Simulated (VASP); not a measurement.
# Y(0001), as cut: electronic structure, part 2 of 3

How does Y(0001) behave as a surface?

VASP 6.6.1; PBE; plane waves and PAW (Y_sv).

So far: The starting structure; Vacuum level and density of states.

## 2. Vacuum level and density of states (continued)

Valence density in the ca plane at fractional y = 0.000, with atoms of Y within 0.2 Å of it. It is the smooth field of the valence electrons, not physical close to the nuclei.

Values in e/Å³, 6 rows by 16 columns, each cell a mean:
```
1.3 0.1 0.1 0.1 0.7 3.2 0.7 0.1 0.1 0.1 1.3 2.9 0.2 0.0 0.0 0.0
0.3 0.1 0.2 0.1 0.2 0.6 0.2 0.1 0.2 0.1 0.3 0.5 0.1 0.0 0.0 0.0
0.1 0.1 0.3 0.1 0.1 0.1 0.1 0.1 0.3 0.1 0.1 0.1 0.0 0.0 0.0 0.0
0.1 0.1 0.3 0.1 0.1 0.1 0.1 0.1 0.3 0.1 0.1 0.1 0.1 0.0 0.0 0.0
0.5 0.1 0.1 0.1 0.3 1.2 0.3 0.1 0.1 0.1 0.5 1.1 0.1 0.0 0.0 0.0
1.6 0.1 0.1 0.1 0.8 4.0 0.8 0.1 0.1 0.1 1.6 3.7 0.3 0.0 0.0 0.0
```
Columns run along c (16.0 Å, from fractional 0.32 to 0.86 of the cell), rows up along a (3.6 Å). Atoms in or near the plane, at fractional coordinates: Y at (0.50, 0.00), Y at (0.69, 0.00).

Only the dipole across the slab is computed (IDIPOL = 3); zeros along the plane are no results.

The density of states holds every band computed, so its fall toward the upper end of the range is no gap.

The map of layer states is cut here 0.5 eV above the Fermi level, so it leaves out the states above that.

The vacuum level lies 3.37 eV above the Fermi level at the upper face; both faces agree, as the slab has next to no dipole.

The program found no field-free point at its default tolerance, but its printed level agrees with the flat part of the planar average.

On this mesh the fine structure of the density of states is sampling noise, and high empty states may be cut by the number of bands.

## 3. The slab in a field, field -0.05

A field across the slab, with the atoms held, gives the electronic response: the dipole changes linearly with the field, and the energy has a linear term from the slab's own dipole and a quadratic one from its polarisability.

Contents of INCAR:

```
SYSTEM = Y
PREC = Normal
ENCUT = 300
EDIFF = 1E-06
NELM = 120
ISMEAR = -1
SIGMA = 0.1
LREAL = .FALSE.
ALGO = Fast
GGA = PE
NBANDS = 34
LORBIT = 11
LWAVE = .FALSE.
LCHARG = .FALSE.
KPAR = 2
IDIPOL = 3
LDIPOL = .TRUE.
DIPOL = 0.5 0.5 0.5
EFIELD = -0.05
LVHAR = .TRUE.
```

Contents of POSCAR:

```
Y
1.0
    3.6500000000      0.0000000000      0.0000000000
    1.8250000000      3.1609927238      0.0000000000
    0.0000000000      0.0000000000     29.4683000000
Y
5
Direct
    0.0000000000      0.0000000000      0.3054129353
    0.6666666667      0.6666666667      0.4027064676
    0.0000000000      0.0000000000      0.5000000000
    0.6666666667      0.6666666667      0.5972935324
    0.0000000000      0.0000000000      0.6945870647
```

Contents of KPOINTS:

```
Automatic mesh
0
Gamma
18 18 1
0 0 0
```

Potentials, in the order of the species: Y_sv (PBE family, release 64).

Launch:

```bash
mpirun -np 2 vasp_std
```

The program printed:

```text
[banner, memory and clock lines left out]
running    2 mpi-ranks, on    1 nodes
[...]
LDA part: xc-table for (Slater+PW92), standard interpolation
 POSCAR, INCAR and KPOINTS ok, starting setup
[...]
entering main loop
       N       E                     dE             d eps       ncg     rms          rms(c)
DAV:   1     0.205450759614E+03    0.20545E+03   -0.22414E+04  3564   0.953E+02
DAV:   2     0.701661101331E+00   -0.20475E+03   -0.20094E+03  2886   0.256E+02
DAV:   3    -0.298249790167E+02   -0.30527E+02   -0.30133E+02  4330   0.499E+01
DAV:   4    -0.337000921271E+02   -0.38751E+01   -0.38532E+01  4264   0.214E+01
[...]
RMM:  43    -0.308779456834E+02    0.44672E-03   -0.20963E-04  3210   0.195E-02    0.329E-01
RMM:  44    -0.308778614134E+02    0.84270E-04   -0.19450E-04  2995   0.176E-02    0.193E-01
RMM:  45    -0.308778748943E+02   -0.13481E-04   -0.15738E-04  2970   0.157E-02    0.104E-01
WARNING in EDDRMM: call to ZHEGV failed, returncode =   6  3     30
WARNING in EDDRMM: call to ZHEGV failed, returncode =   6  3     29
RMM:  46    -0.308778957137E+02   -0.20819E-04   -0.11554E-04  2968   0.148E-02    0.629E-02
RMM:  47    -0.308779064925E+02   -0.10779E-04   -0.88611E-05  2595   0.977E-03    0.636E-02
RMM:  48    -0.308779169383E+02   -0.10446E-04   -0.72741E-05  2558   0.829E-03    0.620E-02
WARNING in EDDRMM: call to ZHEGV failed, returncode =   6  3     25
RMM:  49    -0.308779136030E+02    0.33353E-05   -0.62215E-05  2421   0.678E-03    0.521E-02
RMM:  50    -0.308779169406E+02   -0.33376E-05   -0.63323E-05  2731   0.918E-03    0.503E-02
RMM:  51    -0.308779056979E+02    0.11243E-04   -0.57698E-05  2601   0.863E-03    0.407E-02
WARNING in EDDRMM: call to ZHEGV failed, returncode =   8  4     31
WARNING in EDDRMM: call to ZHEGV failed, returncode =   8  4     30
WARNING in EDDRMM: call to ZHEGV failed, returncode =   6  3     22
RMM:  52    -0.308779109619E+02   -0.52640E-05   -0.54038E-05  2528   0.737E-03    0.369E-02
RMM:  53    -0.308779163879E+02   -0.54261E-05   -0.48825E-05  2560   0.802E-03    0.170E-02
WARNING in EDDRMM: call to ZHEGV failed, returncode =   8  4     29
WARNING in EDDRMM: call to ZHEGV failed, returncode =   6  3     28
RMM:  54    -0.308779221134E+02   -0.57255E-05   -0.47825E-05  2496   0.707E-03    0.146E-02
WARNING in EDDRMM: call to ZHEGV failed, returncode =   6  3     23
WARNING in EDDRMM: call to ZHEGV failed, returncode =   6  3     27
RMM:  55    -0.308779261478E+02   -0.40343E-05   -0.39686E-05  2182   0.487E-03    0.136E-02
WARNING in EDDRMM: call to ZHEGV failed, returncode =   8  4     23
WARNING in EDDRMM: call to ZHEGV failed, returncode =   8  4     27
WARNING in EDDRMM: call to ZHEGV failed, returncode =   8  4     29
RMM:  56    -0.308779304008E+02   -0.42530E-05   -0.39580E-05  1965   0.432E-03    0.103E-02
WARNING in EDDRMM: call to ZHEGV failed, returncode =   8  4     29
WARNING in EDDRMM: call to ZHEGV failed, returncode =   8  4     32
RMM:  57    -0.308779338982E+02   -0.34973E-05   -0.34880E-05  1581   0.348E-03    0.105E-02
RMM:  58    -0.308779373832E+02   -0.34850E-05   -0.36093E-05  1414   0.312E-03    0.101E-02
RMM:  59    -0.308779403362E+02   -0.29531E-05   -0.32395E-05  1251   0.270E-03    0.932E-03
RMM:  60    -0.308779436690E+02   -0.33328E-05   -0.34104E-05  1200   0.249E-03    0.908E-03
RMM:  61    -0.308779464074E+02   -0.27384E-05   -0.31004E-05  1675   0.300E-03    0.934E-03
WARNING in EDDRMM: call to ZHEGV failed, returncode =   6  3     27
RMM:  62    -0.308779495727E+02   -0.31653E-05   -0.32734E-05  1223   0.231E-03    0.722E-03
RMM:  63    -0.308779525214E+02   -0.29487E-05   -0.29653E-05  1157   0.227E-03    0.505E-03
RMM:  64    -0.308779556979E+02   -0.31765E-05   -0.31576E-05  1567   0.246E-03    0.284E-03
RMM:  65    -0.308779585486E+02   -0.28507E-05   -0.28710E-05  1090   0.200E-03    0.217E-03
[...]
RMM: 118    -0.308780692463E+02   -0.13884E-05   -0.14019E-05   519   0.137E-03    0.701E-03
RMM: 119    -0.308780705420E+02   -0.12957E-05   -0.13087E-05   522   0.137E-03    0.724E-03
RMM: 120    -0.308780718865E+02   -0.13445E-05   -0.13568E-05   522   0.136E-03
|                                                                             |
|           W    W    AA    RRRRR   N    N  II  N    N   GGGG   !!!           |
|           W    W   A  A   R    R  NN   N  II  NN   N  G    G  !!!           |
|           W    W  A    A  R    R  N N  N  II  N N  N  G       !!!           |
|           W WW W  AAAAAA  RRRRR   N  N N  II  N  N N  G  GGG   !            |
|           WW  WW  A    A  R   R   N   NN  II  N   NN  G    G                |
|           W    W  A    A  R    R  N    N  II  N    N   GGGG   !!!           |
|                                                                             |
|     The electronic self-consistency was not achieved in the given           |
|     number of steps (NELM). The forces and other quantities evaluated       |
|     might not be reliable so examine the results carefully. If you find     |
|     spurious results, we suggest increasing NELM, if you were close to      |
|     convergence or switching to a different ALGO or adjusting the           |
|     density mixing parameters otherwise.                                    |
|                                                                             |

   1 F= -.30878072E+02 E0= -.30695126E+02  d E =-.365893E+00
```

Elapsed: 8.4 min, on 2 MPI ranks of AMD EPYC 7R43, shared host; peak memory 0.47 GiB.

Parts of OUTCAR (step 3):

```text
 dipolmoment           0.000000      0.000000     -0.053908 electrons x Angstroem

 k-point     1 :       0.0000    0.0000    0.0000
  band No.  band energies     occupation
    ...
     21      -4.6454      2.00000
     22      -4.1750      2.00000
     23      -3.5161      2.00000
     24      -2.7256      2.00000
     25      -2.1601      2.00000
     26       0.0147      0.31321
     27       0.0397      0.25263
     28       0.5964      0.00110
     29       0.6622      0.00057
     30       1.1653      0.00000
    ...

  Total       -1.6480381     -1.6480381     -1.2859019     -0.0000000      0.0000000     -0.0000000
  in kB       -7.7661608     -7.7661608     -6.0596423     -0.0000000      0.0000000     -0.0000000
  external PRESSURE =      -7.1973213 kB  Pullay stress =       0.0000000 kB

 POSITION                                       TOTAL-FORCE (eV/Angst)
 -----------------------------------------------------------------------------------
      0.00000      0.00000      9.00000         0.000000     -0.000000      0.181583
      3.65000      2.10733     11.86707        -0.000000      0.000000     -0.178008
      0.00000      0.00000     14.73415        -0.000000      0.000000     -0.001399
      3.65000      2.10733     17.60123        -0.000000     -0.000000      0.180270
      0.00000      0.00000     20.46830         0.000000      0.000000     -0.182447
 -----------------------------------------------------------------------------------
    total drift:                               -0.000000     -0.000000      0.000022

  FREE ENERGIE OF THE ION-ELECTRON SYSTEM (eV)
  ---------------------------------------------------
  free  energy   TOTEN  =       -30.8780718865 eV

  energy  without entropy=      -30.5121792717  energy(sigma->0) =      -30.69512558

 vacuum level on the upper side and lower side of the slab         3.508         2.927

[... 7 parts as in an earlier step ...]

[... 12 further parts left out ...]
[key lines of the parts left out:]
E-fermi :  -0.1537
```

The electronic loop did not meet EDIFF within NELM cycles, so this run is left out of the comparison.

## 4. The slab in a field, field 0.05

Edit INCAR of step 3 so:

```diff
@@ -18,3 +18,3 @@
 DIPOL = 0.5 0.5 0.5
-EFIELD = -0.05
+EFIELD = 0.05
 LVHAR = .TRUE.
```

POSCAR is that of step 3.

KPOINTS is that of step 3.

Launch:

```bash
mpirun -np 2 vasp_std
```

The program printed:

```text
[... set-up lines as in an earlier step ...]
 entering main loop
       N       E                     dE             d eps       ncg     rms          rms(c)
DAV:   1     0.206362051363E+03    0.20636E+03   -0.22399E+04  3572   0.953E+02
DAV:   2     0.513745096710E+00   -0.20585E+03   -0.20192E+03  2920   0.256E+02
DAV:   3    -0.298655010035E+02   -0.30379E+02   -0.30006E+02  4322   0.500E+01
DAV:   4    -0.337110588332E+02   -0.38456E+01   -0.38256E+01  4240   0.213E+01
[...]
RMM:  38    -0.308743893430E+02   -0.74421E-04   -0.17977E-03  4010   0.564E-02    0.210E-01
RMM:  39    -0.308750626366E+02   -0.67329E-03   -0.22189E-03  4327   0.788E-02    0.331E-01
RMM:  40    -0.308757283940E+02   -0.66576E-03   -0.13511E-03  3996   0.446E-02    0.510E-01
WARNING in EDDRMM: call to ZHEGV failed, returncode =   6  3     27
WARNING in EDDRMM: call to ZHEGV failed, returncode =   6  3     20
RMM:  41    -0.308754697483E+02    0.25865E-03   -0.11012E-03  3821   0.295E-02    0.431E-01
RMM:  42    -0.308749909733E+02    0.47878E-03   -0.98531E-04  3786   0.266E-02    0.191E-01
WARNING in EDDRMM: call to ZHEGV failed, returncode =   6  3     22
RMM:  43    -0.308749684636E+02    0.22510E-04   -0.95588E-04  3679   0.227E-02    0.125E-01
RMM:  44    -0.308750189201E+02   -0.50456E-04   -0.85759E-04  3178   0.183E-02    0.103E-01
RMM:  45    -0.308750678255E+02   -0.48905E-04   -0.87744E-04  3021   0.183E-02    0.579E-02
RMM:  46    -0.308751344862E+02   -0.66661E-04   -0.80774E-04  2801   0.156E-02    0.388E-02
RMM:  47    -0.308752121688E+02   -0.77683E-04   -0.77867E-04  2542   0.120E-02    0.294E-02
WARNING in EDDRMM: call to ZHEGV failed, returncode =   8  4     26
WARNING in EDDRMM: call to ZHEGV failed, returncode =   8  4     27
RMM:  48    -0.308752843795E+02   -0.72211E-04   -0.69926E-04  2497   0.107E-02    0.259E-02
WARNING in EDDRMM: call to ZHEGV failed, returncode =   6  3     28
WARNING in EDDRMM: call to ZHEGV failed, returncode =   8  4     30
WARNING in EDDRMM: call to ZHEGV failed, returncode =   8  4     26
RMM:  49    -0.308753535895E+02   -0.69210E-04   -0.68235E-04  2136   0.885E-03    0.243E-02
RMM:  50    -0.308754152191E+02   -0.61630E-04   -0.61006E-04  2116   0.807E-03    0.159E-02
RMM:  51    -0.308754762814E+02   -0.61062E-04   -0.60177E-04  1711   0.708E-03    0.714E-03
RMM:  52    -0.308755313891E+02   -0.55108E-04   -0.54061E-04  1572   0.664E-03    0.728E-03
RMM:  53    -0.308755851369E+02   -0.53748E-04   -0.53148E-04  1493   0.624E-03    0.797E-03
WARNING in EDDRMM: call to ZHEGV failed, returncode =   6  3     29
RMM:  54    -0.308756328712E+02   -0.47734E-04   -0.47670E-04  1265   0.582E-03    0.768E-03
RMM:  55    -0.308756801016E+02   -0.47230E-04   -0.46991E-04  1151   0.552E-03    0.123E-02
RMM:  56    -0.308757220867E+02   -0.41985E-04   -0.42130E-04  1190   0.543E-03    0.120E-02
WARNING in EDDRMM: call to ZHEGV failed, returncode =   6  3     29
RMM:  57    -0.308757635868E+02   -0.41500E-04   -0.41522E-04  1102   0.521E-03    0.139E-02
RMM:  58    -0.308758011921E+02   -0.37605E-04   -0.37379E-04   981   0.500E-03    0.170E-02
WARNING in EDDRMM: call to ZHEGV failed, returncode =   6  3     31
RMM:  59    -0.308758382174E+02   -0.37025E-04   -0.36881E-04   985   0.488E-03    0.204E-02
RMM:  60    -0.308758713229E+02   -0.33106E-04   -0.33222E-04   962   0.476E-03    0.217E-02
WARNING in EDDRMM: call to ZHEGV failed, returncode =   6  3     27
RMM:  61    -0.308759057101E+02   -0.34387E-04   -0.33031E-04  1314   0.498E-03    0.295E-02
RMM:  62    -0.308759354372E+02   -0.29727E-04   -0.29750E-04  1059   0.462E-03    0.318E-02
RMM:  63    -0.308759646569E+02   -0.29220E-04   -0.29428E-04   941   0.443E-03    0.331E-02
RMM:  64    -0.308759907899E+02   -0.26133E-04   -0.26569E-04   922   0.432E-03    0.336E-02
[...]
RMM:  68    -0.308760866977E+02   -0.21475E-04   -0.21646E-04   853   0.402E-03    0.414E-02
RMM:  69    -0.308761081647E+02   -0.21467E-04   -0.21539E-04   826   0.395E-03    0.429E-02
RMM:  70    -0.308761277573E+02   -0.19593E-04   -0.19685E-04   829   0.388E-03    0.442E-02
WARNING in EDDRMM: call to ZHEGV failed, returncode =   6  3     26
RMM:  71    -0.308761472318E+02   -0.19474E-04   -0.19631E-04   879   0.386E-03    0.459E-02
RMM:  72    -0.308761652297E+02   -0.17998E-04   -0.18001E-04   801   0.378E-03    0.474E-02
RMM:  73    -0.308761828236E+02   -0.17594E-04   -0.17988E-04   794   0.372E-03    0.477E-02
RMM:  74    -0.308761976948E+02   -0.14871E-04   -0.16496E-04  1217   0.392E-03    0.440E-02
[...]
RMM: 114    -0.308765807992E+02   -0.50094E-05   -0.63224E-05  1307   0.314E-03    0.319E-02
RMM: 115    -0.308765865860E+02   -0.57868E-05   -0.63461E-05  1130   0.299E-03    0.295E-02
RMM: 116    -0.308765919027E+02   -0.53167E-05   -0.60781E-05  1325   0.309E-03    0.255E-02
WARNING in EDDRMM: call to ZHEGV failed, returncode =   8  4     32
RMM: 117    -0.308765973741E+02   -0.54713E-05   -0.61251E-05  1315   0.305E-03    0.214E-02
RMM: 118    -0.308766025697E+02   -0.51956E-05   -0.58419E-05  1404   0.309E-03    0.167E-02
WARNING in EDDRMM: call to ZHEGV failed, returncode =   6  3     28
WARNING in EDDRMM: call to ZHEGV failed, returncode =   8  4     34
RMM: 119    -0.308766079358E+02   -0.53662E-05   -0.58978E-05  1290   0.303E-03    0.119E-02
RMM: 120    -0.308766132012E+02   -0.52653E-05   -0.56486E-05  1425   0.319E-03
 [... a notice as in an earlier step ...]

   1 F= -.30876613E+02 E0= -.30695120E+02  d E =-.362986E+00
```

Wall time 12 min (2 MPI ranks); peak memory 0.47 GiB.

Parts of OUTCAR (step 4):

```text
 dipolmoment           0.000000      0.000000      0.053802 electrons x Angstroem

 k-point     1 :       0.0000    0.0000    0.0000
  band No.  band energies     occupation
    ...
     21      -4.6456      2.00000
     22      -4.1761      2.00000
     23      -3.5175      2.00000
     24      -2.7266      2.00000
     25      -2.1602      2.00000
     26       0.0151      0.31321
     27       0.0359      0.26204
     28       0.5963      0.00111
     29       0.6617      0.00058
     30       1.1649      0.00000
    ...

  Total       -1.6557339     -1.6557339     -1.2873952      0.0000000     -0.0000000      0.0000000
  in kB       -7.8024264     -7.8024264     -6.0666793      0.0000000     -0.0000000      0.0000000
  external PRESSURE =      -7.2238441 kB  Pullay stress =       0.0000000 kB

 POSITION                                       TOTAL-FORCE (eV/Angst)
 -----------------------------------------------------------------------------------
      0.00000      0.00000      9.00000         0.000000      0.000000      0.182755
      3.65000      2.10733     11.86707        -0.000000     -0.000000     -0.181615
      0.00000      0.00000     14.73415        -0.000000      0.000000      0.001664
      3.65000      2.10733     17.60123         0.000000      0.000000      0.178768
      0.00000      0.00000     20.46830        -0.000000      0.000000     -0.181573
 -----------------------------------------------------------------------------------
    total drift:                               -0.000000     -0.000000     -0.001623

  FREE ENERGIE OF THE ION-ELECTRON SYSTEM (eV)
  ---------------------------------------------------
  free  energy   TOTEN  =       -30.8766132012 eV

  energy  without entropy=      -30.5136271836  energy(sigma->0) =      -30.69512019

 vacuum level on the upper side and lower side of the slab         2.927         3.510

[... 8 parts as in an earlier step ...]

[... 11 further parts left out ...]
[key lines of the parts left out:]
E-fermi :  -0.1533
```

The electronic loop did not meet EDIFF within NELM cycles, so this run is left out of the comparison.

## Mending the failed run

The run in a field in step 3 didn't reach self-consistency in the 120 steps that NELM allowed. Late in its longest cycle it stood at:

```text
RMM: 118    -0.308780692463E+02   -0.13884E-05   -0.14019E-05   519   0.137E-03    0.701E-03
RMM: 119    -0.308780705420E+02   -0.12957E-05   -0.13087E-05   522   0.137E-03    0.724E-03
RMM: 120    -0.308780718865E+02   -0.13445E-05   -0.13568E-05   522   0.136E-03
```

VASP says so:

```text
 -----------------------------------------------------------------------------
|                                                                             |
|           W    W    AA    RRRRR   N    N  II  N    N   GGGG   !!!           |
|           W    W   A  A   R    R  NN   N  II  NN   N  G    G  !!!           |
|           W    W  A    A  R    R  N N  N  II  N N  N  G       !!!           |
|           W WW W  AAAAAA  RRRRR   N  N N  II  N  N N  G  GGG   !            |
|           WW  WW  A    A  R   R   N   NN  II  N   NN  G    G                |
|           W    W  A    A  R    R  N    N  II  N    N   GGGG   !!!           |
|                                                                             |
|     The electronic self-consistency was not achieved in the given           |
|     number of steps (NELM). The forces and other quantities evaluated       |
|     might not be reliable so examine the results carefully. If you find     |
|     spurious results, we suggest increasing NELM, if you were close to      |
|     convergence or switching to a different ALGO or adjusting the           |
|     density mixing parameters otherwise.                                    |
|                                                                             |
 -----------------------------------------------------------------------------
```

The first run and the new tries:

| run | outcome | wall time |
| --- | --- | --- |
| first run | not converged after 120 cycles | 8.4 min |
| the same settings | not converged after 120 cycles | 3.4 min |
| Davidson's method in place of the faster RMM-DIIS and more electronic steps | converged after 66 cycles | 2.3 min |

The first run was on 2 MPI ranks of AMD EPYC 7R43 (Zen 3), shared host. The new runs used another build of VASP 6.6.1, on 4 MPI ranks of AMD EPYC (Zen 3) in a virtual machine, shared host. The input that worked differs from the first in these lines:

```diff
-NELM = 120
+NELM = 400
-ALGO = Fast
+ALGO = Normal
-KPAR = 2
+KPAR = 4
```

KPAR shares the k points among the ranks. Started by `mpirun -np 4 vasp_std`, it ends with:

```text
DAV:  64    -0.308782747286E+02   -0.17088E-05   -0.18975E-07  1462   0.184E-03    0.247E-03
DAV:  65    -0.308782769202E+02   -0.21916E-05   -0.18459E-07  1514   0.200E-03    0.181E-03
DAV:  66    -0.308782769411E+02   -0.20943E-07   -0.12039E-07  1414   0.150E-03
   1 F= -.30878277E+02 E0= -.30694838E+02  d E =-.366878E+00
```

Among its results: energy -30.6948 eV; no gap.

Other runs above failed in the same way:

| run | what worked | outcome | wall time, on various hosts |
| --- | --- | --- | --- |
| PBE run in a field, EFIELD 0.05 (step 4) | Davidson's method in place of the faster RMM-DIIS and more electronic steps | converged after 68 cycles; energy -30.6948 eV; no gap | 12 min (2 ranks) → 2.9 min (4 ranks) |

(Part 2 of 3 ends here.)

[Lines on the potential files, build, host, timing and source positions are cut from VASP's logs without a mark.]

[Logs are printed without paths, hosts, clocks, repeated set-up lines and the standing remarks that a program may print on its own settings, such as how far it seeks lower states.]

[Hosts, paths, dates, database ids (printed as entryN), source tags and the programs' standing remarks are cut or masked in the printed files.]

[In band tables of VASP the shares of atoms and orbitals are scaled to a sum of 1 inside the atoms' spheres.]

[Runs that stopped without an error message from VASP are left out.]
